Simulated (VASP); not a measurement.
# GW on NaCl (Halite): a test of the settings

How far does the GW correction to the gap of NaCl (Halite) depend on the settings? The starting structure is a measured crystal structure from the Crystallography Open Database. Cell and atoms stay as given.

Main program and level: VASP 6.6.1; GW on LDA orbitals, with plane waves and PAW data sets made for GW.

## (1) The starting structure

Symmetry: Fm-3m, No. 225, cubic system. The conventional cell has a = 5.641 Å, b = 5.641 Å, c = 5.641 Å, α = 90.00°, β = 90.00°, γ = 90.00°. Cl has 6 Na at 2.82 Å nearest. Na has 6 Cl at 2.82 Å nearest. Farther neighbours and most contacts between anions are not listed.

As a file:

```
Cl Na
1.0
     0.00000    2.82028    2.82028
     2.82028    0.00000    2.82028
     2.82028    2.82028    0.00000
Cl Na
1 1
Direct
  0.50000 0.50000 0.50000
  0.00000 0.00000 0.00000
```

## (2) G0W0 (response cutoff 100 eV, 4×4×4 mesh)

It reads the orbitals and their derivatives (WAVECAR and WAVEDER) of a run with the empty bands, which follows a ground-state run; neither is shown.

Input file INCAR:

```
SYSTEM = NaCl
PREC = Accurate
ENCUT = 400
ISMEAR = 0
SIGMA = 0.01
LREAL = .FALSE.
GGA = CA
NBANDS = 104
ALGO = EVGW0
NELMGW = 1
ENCUTGW = 100
NOMEGA = 40
PRECFOCK = Fast
NBANDSGW = 16
LWAVE = .FALSE.
LCHARG = .FALSE.
```

Input file POSCAR:

```
NaCl
1.0
    0.0000000000      2.8202800000      2.8202800000
    2.8202800000      0.0000000000      2.8202800000
    2.8202800000      2.8202800000      0.0000000000
Cl Na
1 1
Direct
    0.5000000000      0.5000000000      0.5000000000
    0.0000000000      0.0000000000      0.0000000000
```

Input file KPOINTS:

```
Automatic mesh
0
Gamma
4 4 4
0 0 0
```

PAW data sets: Cl_GW and Na_sv_GW (LDA family, release 64).

Run with:

```bash
$ mpirun -np 4 vasp_std
```

The program printed:

```text
[banner, memory and clock lines left out]
running    4 mpi-ranks, on    1 nodes
 distrk:  each k-point on    4 cores,    1 groups
 distr:  one band on    1 cores,    4 groups

 POSCAR found type information on POSCAR ClNa
 POSCAR found :  2 types and       2 ions
|                                                                             |
|           W    W    AA    RRRRR   N    N  II  N    N   GGGG   !!!           |
|           W    W   A  A   R    R  NN   N  II  NN   N  G    G  !!!           |
|           W    W  A    A  R    R  N N  N  II  N N  N  G       !!!           |
|           W WW W  AAAAAA  RRRRR   N  N N  II  N  N N  G  GGG   !            |
|           WW  WW  A    A  R   R   N   NN  II  N   NN  G    G                |
|           W    W  A    A  R    R  N    N  II  N    N   GGGG   !!!           |
|                                                                             |
|     The default for ENCUTGWSOFT is different in this version of VASP.       |
|     please manually set ENCUTGWSOFT =100 in the INCAR file.                 |
|                                                                             |

 LDA part: xc-table for (Slater(with rela. corr.)+CA(PZ))
 , standard interpolation
 found WAVECAR, reading the header
 POSCAR, INCAR and KPOINTS ok, starting setup
 FFT: planning ... GRIDC
 FFT: planning ... GRID_SOFT
 FFT: planning ... GRID
 reading WAVECAR
 the WAVECAR file was read successfully
 initial charge from wavefunction
 available memory per node:    162.13 GB, setting MAXMEM to    166024

 The Fermi energy was updated, please check that it is located mid-gap
 values below the HOMO (VB) or above the LUMO (CB) will cause erroneous energies
 E-fermi :   1.2165

 calculate exact exchange contribution
 the WAVEDER file was read successfully
energies w=
    0.000    0.000    1.921    0.000    3.832    0.000    5.724    0.000
    7.588    0.000    9.420    0.000   11.215    0.000   12.972    0.000
   14.693    0.000   16.379    0.000   18.035    0.000   19.665    0.000
   21.276    0.000   22.874    0.000   24.468    0.000   26.064    0.000
   27.673    0.000   29.304    0.000   30.967    0.000   32.675    0.000
   34.442    0.000   36.282    0.000   38.213    0.000   40.258    0.000
   42.439    0.000   44.790    0.000   47.346    0.000   50.154    0.000
   53.275    0.000   56.785    0.000   60.785    0.000   65.410    0.000
   70.847    0.000   77.358    0.000   85.327    0.000   95.331    0.000
  108.291    0.000  125.753    0.000  150.548    0.000  188.445    0.000
 responsefunction array rank=     116
 LDA part: xc-table for (Slater(with rela. corr.)+CA(PZ))
 , standard interpolation

 min. memory requirement per mpi rank     99.1 MB, per node    396.4 MB

 allocating  10 responsefunctions rank=   116
 shmem allocating  40 responsefunctions rank=   116
 response function shared by NCSHMEM nodes    1
 Doing           10  frequencies on each core in blocks of           40
NQ=   1    0.0000    0.0000    0.0000,
|.........|.........|.........|.........|.........|.........|.........|.........
 performed        124000 updates of chi_q(r,r)
 total number of BLAS operations         12.76 Gflops
NQ=   2    0.2500    0.0000    0.0000,
|.........|.........|.........|.........|.........|.........|.........|.........
 performed        368000 updates of chi_q(r,r)
 total number of BLAS operations         31.57 Gflops
NQ=   3    0.5000    0.0000    0.0000,
|.........|.........|.........|.........|.........|.........|.........|.........
 performed        552000 updates of chi_q(r,r)
 total number of BLAS operations         48.81 Gflops
NQ=   4    0.2500    0.2500    0.0000,
|.........|.........|.........|.........|.........|.........|.........|.........
 performed        773000 updates of chi_q(r,r)
 total number of BLAS operations         66.88 Gflops
NQ=   5    0.5000    0.2500    0.0000,
|.........|.........|.........|.........|.........|.........|.........|.........
 performed       1070000 updates of chi_q(r,r)
 total number of BLAS operations         90.72 Gflops
NQ=   6   -0.2500    0.2500    0.0000,
|.........|.........|.........|.........|.........|.........|.........|.........
 performed       1334000 updates of chi_q(r,r)
 total number of BLAS operations        110.65 Gflops
NQ=   7    0.5000    0.5000    0.0000,
|.........|.........|.........|.........|.........|.........|.........|.........
 performed       1505000 updates of chi_q(r,r)
 total number of BLAS operations        126.65 Gflops
NQ=   8   -0.2500    0.5000    0.2500,
|.........|.........|.........|.........|.........|.........|.........|.........
 performed       1729000 updates of chi_q(r,r)
 total number of BLAS operations        144.63 Gflops
 resolving degeneracies of screened two electron integrals

 calculate QP shifts <psi_nk| G(iteration)W_0 |psi_nk>: iteration 1
 entering main loop
```

The job ended after 28 s (4 MPI ranks of AMD EPYC 7R43, shared host; peak memory 0.54 GiB; 1.8 min of CPU time).

Lines that name or quote the potential files are left out of all logs, and their timing lines are given in words.

Parts of OUTCAR (step 2):

```text
ion  position               nearest neighbor table
   1  0.500  0.500  0.500-
   2  0.000  0.000  0.000-

  LATTYP: Found a face centered cubic cell.
 ALAT       =     5.6405600000

 Subroutine GETGRP returns: Found 48 space group operations
 (whereof 48 operations were pure point group operations)

The static configuration has the point symmetry O_h .

 Found      8 irreducible k-points:

   k-points           NKPTS =      8   k-points in BZ     NKDIM =     64   number of bands    NBANDS=    104

   dimension x,y,z NGX =    28 NGY =   28 NGZ =   28
   dimension x,y,z NGXF=    56 NGYF=   56 NGZF=   56

   ENCUT  =  400.0 eV  29.40 Ry    5.42 a.u.   6.50  6.50  6.50*2*pi/ulx,y,z

   NELECT =      16.0000    total number of electrons

  energy-cutoff  :      400.00
  volume of cell :       44.86
      direct lattice vectors                 reciprocal lattice vectors
     0.000000000  2.820280000  2.820280000    -0.177287362  0.177287362  0.177287362
     2.820280000  0.000000000  2.820280000     0.177287362 -0.177287362  0.177287362
     2.820280000  2.820280000  0.000000000     0.177287362  0.177287362 -0.177287362

 k-points in reciprocal lattice and weights: Automatic mesh
   0.00000000  0.00000000  0.00000000       0.016
   0.25000000  0.00000000  0.00000000       0.125
   0.50000000  0.00000000  0.00000000       0.062
   0.25000000  0.25000000  0.00000000       0.094
   0.50000000  0.25000000  0.00000000       0.375
  -0.25000000  0.25000000  0.00000000       0.188
   0.50000000  0.50000000  0.00000000       0.047
  -0.25000000  0.50000000  0.25000000       0.094

 E-fermi :   1.2165

 QP shifts <psi_nk| G(iteration)W_0 |psi_nk>: iteration 1
 for sc-GW calculations column KS-energies equals QP-energies in previous step
 and V_xc(KS)=  KS-energies - (<T + V_ion + V_H > + <T+V_H+V_ion>^1  + <V_x>^1)
 k-point   1 :       0.0000    0.0000    0.0000
  band No.  KS-energies  QP-energies   sigma(KS)   V_xc(KS)     V^pw_x(r,r')   Z            occupation Imag(sigma)
    ...
      5     -13.7134     -15.1592     -16.8673     -14.8501     -24.1257       0.7167       2.0000       1.7894
      6      -1.1345      -2.7750     -16.6134     -14.5462     -18.7853       0.7936       2.0000       0.2474
      7      -1.1345      -2.7750     -16.6134     -14.5462     -18.7853       0.7936       2.0000       0.2474
      8      -1.1345      -2.7750     -16.6134     -14.5462     -18.7853       0.7936       2.0000       0.2474
      9       3.5676       4.9236      -7.1594      -8.7632      -4.1798       0.8454       0.0000      -0.1919
     10       9.6170      11.2216      -6.7402      -8.6576      -3.4318       0.8369       0.0000      -0.2518
     11       9.6170      11.2216      -6.7402      -8.6576      -3.4318       0.8369       0.0000      -0.2518
     12       9.6170      11.2216      -6.7402      -8.6576      -3.4318       0.8369       0.0000      -0.2518
    ...

 k-point   2 :       0.2500    0.0000    0.0000
  band No.  KS-energies  QP-energies   sigma(KS)   V_xc(KS)     V^pw_x(r,r')   Z            occupation Imag(sigma)
    ...
      5     -13.5425     -14.9770     -17.0797     -15.0784     -24.3092       0.7168       2.0000       1.7364
      6      -2.2950      -4.0390     -15.3033     -13.0932     -17.5111       0.7891       2.0000       0.2855
      7      -1.2759      -2.9413     -16.4625     -14.3640     -18.6489       0.7936       2.0000       0.2518
      8      -1.2759      -2.9413     -16.4625     -14.3640     -18.6489       0.7936       2.0000       0.2518
      9       5.0658       6.4755      -7.6817      -9.3683      -4.6553       0.8358       0.0000      -0.2067
     10       8.5107      10.0176      -7.0546      -8.8681      -3.7740       0.8309       0.0000      -0.2591
     11       9.8830      11.5791      -7.2305      -9.2693      -3.8749       0.8319       0.0000      -0.2622
     12       9.8830      11.5791      -7.2305      -9.2693      -3.8749       0.8319       0.0000      -0.2622
    ...

 k-point   3 :       0.5000    0.0000    0.0000
  band No.  KS-energies  QP-energies   sigma(KS)   V_xc(KS)     V^pw_x(r,r')   Z            occupation Imag(sigma)
    ...
      5     -13.3609     -14.7881     -17.3123     -15.3319     -24.5145       0.7207       2.0000       1.6814
      6      -3.1530      -5.0245     -14.7279     -12.3478     -17.0852       0.7863       2.0000       0.3329
      7      -1.4085      -3.0958     -16.3338     -14.2044     -18.5384       0.7924       2.0000       0.2567
      8      -1.4085      -3.0958     -16.3338     -14.2044     -18.5384       0.7924       2.0000       0.2567
      9       5.7379       7.0880      -6.7014      -8.3018      -3.6897       0.8436       0.0000      -0.2084
     10       9.1356      10.8915      -8.8663     -11.0320      -5.2592       0.8107       0.0000      -0.3326
     11       9.4481      11.1892      -7.5220      -9.6101      -4.2208       0.8338       0.0000      -0.2522
     12       9.4481      11.1892      -7.5220      -9.6101      -4.2208       0.8338       0.0000      -0.2522
    ...

 k-point   4 :       0.2500    0.2500    0.0000
  band No.  KS-energies  QP-energies   sigma(KS)   V_xc(KS)     V^pw_x(r,r')   Z            occupation Imag(sigma)
    ...
      5     -13.5013     -14.9291     -17.0985     -15.1091     -24.3237       0.7177       2.0000       1.7257
      6      -2.2610      -4.0066     -15.3221     -13.1119     -17.5310       0.7898       2.0000       0.2842
      7      -1.4664      -3.1548     -16.3222     -14.1864     -18.5287       0.7905       2.0000       0.2576
      8      -1.4664      -3.1548     -16.3222     -14.1864     -18.5287       0.7905       2.0000       0.2576
      9       5.5778       7.0742      -8.0432      -9.8386      -4.9545       0.8335       0.0000      -0.2154
     10       7.6145       8.9904      -6.0997      -7.7323      -2.9794       0.8428       0.0000      -0.2253
     11       9.3170      11.0452      -7.5924      -9.6707      -4.2151       0.8316       0.0000      -0.2695
     12      10.9369      12.6374      -7.4219      -9.4843      -3.8752       0.8245       0.0000      -0.3152
    ...

[... 4 further parts left out ...]
```

G0W0 (response cutoff 100 eV, 4×4×4 mesh): the quasiparticle gap on this mesh is 7.699 eV, +2.997 eV from the LDA gap on the same points, with 104 bands.

## (3) G0W0 (response cutoff 160 eV, 4×4×4 mesh)

It reads the orbitals and their derivatives (WAVECAR and WAVEDER) of a run with the empty bands, which follows a ground-state run; neither is shown.

INCAR, as its differences from that of step 2:

```diff
@@ -7,6 +7,6 @@
 GGA = CA
-NBANDS = 104
+NBANDS = 208
 ALGO = EVGW0
 NELMGW = 1
-ENCUTGW = 100
+ENCUTGW = 160
 NOMEGA = 40
```

POSCAR is that of step 2.

KPOINTS is that of step 2.

Run with:

```bash
$ mpirun -np 4 vasp_std
```

The program printed:

```text
[banner, memory and clock lines left out]
running    4 mpi-ranks, on    1 nodes
[...]
|                                                                             |
|           W    W    AA    RRRRR   N    N  II  N    N   GGGG   !!!           |
|           W    W   A  A   R    R  NN   N  II  NN   N  G    G  !!!           |
|           W    W  A    A  R    R  N N  N  II  N N  N  G       !!!           |
|           W WW W  AAAAAA  RRRRR   N  N N  II  N  N N  G  GGG   !            |
|           WW  WW  A    A  R   R   N   NN  II  N   NN  G    G                |
|           W    W  A    A  R    R  N    N  II  N    N   GGGG   !!!           |
|                                                                             |
|     The default for ENCUTGWSOFT is different in this version of VASP.       |
|     please manually set ENCUTGWSOFT =160 in the INCAR file.                 |
|                                                                             |

 LDA part: xc-table for (Slater(with rela. corr.)+CA(PZ))
[...]
total number of BLAS operations        368.25 Gflops
NQ=   4    0.2500    0.2500    0.0000,
|.........|.........|.........|.........|.........|.........|.........|.........
 performed       1583000 updates of chi_q(r,r)
 total number of BLAS operations        515.50 Gflops
NQ=   5    0.5000    0.2500    0.0000,
|.........|.........|.........|.........|.........|.........|.........|.........
 performed       2187000 updates of chi_q(r,r)
 total number of BLAS operations        730.68 Gflops
NQ=   6   -0.2500    0.2500    0.0000,
|.........|.........|.........|.........|.........|.........|.........|.........
 performed       2724000 updates of chi_q(r,r)
 total number of BLAS operations        920.35 Gflops
NQ=   7    0.5000    0.5000    0.0000,
|.........|.........|.........|.........|.........|.........|.........|.........
 performed       3075000 updates of chi_q(r,r)
 total number of BLAS operations       1039.58 Gflops
NQ=   8   -0.2500    0.5000    0.2500,
|.........|.........|.........|.........|.........|.........|.........|.........
 performed       3532000 updates of chi_q(r,r)
 total number of BLAS operations       1198.01 Gflops
 resolving degeneracies of screened two electron integrals

 calculate QP shifts <psi_nk| G(iteration)W_0 |psi_nk>: iteration 1
 entering main loop
[key lines of the parts left out:]
E-fermi :   1.2165
```

Wall time 94 s (4 MPI ranks); peak memory 0.76 GiB; 6.2 min of CPU time.

OUTCAR, selected parts (step 3):

```text
 QP shifts <psi_nk| G(iteration)W_0 |psi_nk>: iteration 1
 for sc-GW calculations column KS-energies equals QP-energies in previous step
 and V_xc(KS)=  KS-energies - (<T + V_ion + V_H > + <T+V_H+V_ion>^1  + <V_x>^1)
 k-point   1 :       0.0000    0.0000    0.0000
  band No.  KS-energies  QP-energies   sigma(KS)   V_xc(KS)     V^pw_x(r,r')   Z            occupation Imag(sigma)
    ...
      5     -13.7134     -15.3981     -17.2103     -14.8501     -24.1257       0.7138       2.0000       1.7868
      6      -1.1345      -3.0036     -16.9098     -14.5462     -18.7853       0.7908       2.0000       0.2426
      7      -1.1345      -3.0036     -16.9098     -14.5462     -18.7853       0.7908       2.0000       0.2426
      8      -1.1345      -3.0036     -16.9098     -14.5462     -18.7853       0.7908       2.0000       0.2426
      9       3.5676       4.8506      -7.2447      -8.7632      -4.1798       0.8449       0.0000      -0.1931
     10       9.6170      11.1317      -6.8468      -8.6576      -3.4318       0.8365       0.0000      -0.2536
     11       9.6170      11.1317      -6.8468      -8.6576      -3.4318       0.8365       0.0000      -0.2536
     12       9.6170      11.1317      -6.8468      -8.6576      -3.4318       0.8365       0.0000      -0.2536
    ...

[... 1 part as in an earlier step ...]

[... 2 further parts left out ...]
[key lines of the parts left out:]
E-fermi :   1.2165
```

G0W0 (response cutoff 160 eV, 4×4×4 mesh): the quasiparticle gap on this mesh is 7.854 eV, +3.152 eV from the LDA gap on the same points, with 208 bands.

## Rerun on a finer frequency grid

The frequency grid of the run of step 2 drew no warning, which doesn't mean that it is fine enough. NOMEGA = 40 has to cover frequencies up to 188 eV, and near 10 eV its points are 1.79 eV apart. A coarse grid also brings a wide broadening, because the default CSHIFT goes as OMEGAMAX/NOMEGA, and that shifts the quasiparticle levels.

The rerun takes more frequencies, sets the end of the grid's dense part (OMEGAMAX), and fixes CSHIFT so that grid and broadening can be tested one at a time. After a fresh ground state and empty bands, the GW step runs with these changes:

```diff
-NOMEGA = 40
+NOMEGA = 384
+MAXMEM = 1400
+OMEGAMAX = 30
+CSHIFT = 0.2
```

MAXMEM only caps each rank's memory. Started by `mpirun -np 8 vasp_std`, it gives these band edges in OUTCAR:

```text
 k-point   1 :       0.0000    0.0000    0.0000
  band No.  KS-energies  QP-energies   sigma(KS)   V_xc(KS)     V^pw_x(r,r')   Z            occupation Imag(sigma)
    ...
      8      -1.1345      -2.7499     -16.5865     -14.5462     -18.7853       0.7917       2.0000       0.0284
      9       3.5676       4.8759      -7.2241      -8.7632      -4.1798       0.8501       0.0000      -0.0313
```

The series that tests it:

| run | NOMEGA | OMEGAMAX (eV) | CSHIFT (eV) | spacing near 10 eV (eV) | gap (eV) | wall time |
| --- | --- | --- | --- | --- | --- | --- |
| first run | 40 | default | default | 1.79 | 7.699 | 28 s |
| the same again | 40 | default | default | 1.79 | 7.699 | 16 s |
| test | 192 | 30 | 0.4 | 0.29 | 7.625 | 19 s |
| test | 192 | 30 | 0.2 | 0.29 | 7.627 | 18 s |
| rerun | 384 | 30 | 0.2 | 0.15 | 7.626 | 23 s |

Doubling the grid from 192 to 384 points moves the gap by 2 meV. Halving the broadening from 0.4 to 0.2 eV moves it by 2 meV. So the frequency integration is now good to about 0.02 eV. The first run was on 4 MPI ranks of AMD EPYC 7R43 (Zen 3), shared host. The new runs used another build of VASP 6.6.1, on 8 MPI ranks of AMD EPYC (Zen 3) in a virtual machine, shared host.

Each of these GW runs was repeated in this way:

| run | first gap (eV) | rerun (eV) | change (eV) | NOMEGA | last doubling (eV) | wall time, on various hosts |
| --- | --- | --- | --- | --- | --- | --- |
| G0W0 on LDA, 104 bands, ENCUTGW 100 eV (step 2) | 7.699 | 7.626 | -0.073 | 40 → 384 | -0.002 | 28 s (4 ranks) → 23 s (8 ranks) |
| G0W0 on LDA, 208 bands, ENCUTGW 160 eV (step 3) | 7.854 | 7.787 | -0.068 | 40 → 384 | 0.000 | 94 s (4 ranks) → 59 s (8 ranks) |

The coarse grids put every gap about 0.07 eV too high. The reruns' values replace them. Differences between these gaps change by up to 0.005 eV. Any other number above that rests on the quasiparticle levels is still that of the coarse grid. Convergence in the bands, the response cutoff and the k mesh is a separate matter, which this test doesn't settle.

[end of part 1 of 3]

[Lines on the potential files, build, host, timing and source positions are cut from VASP's logs without a mark.]

[Logs are printed without paths, hosts, clocks, repeated set-up lines and the standing remarks that a program may print on its own settings, such as how far it seeks lower states.]

[Hosts, paths, dates, database ids (printed as entryN), source tags and the programs' standing remarks are cut or masked in the printed files.]
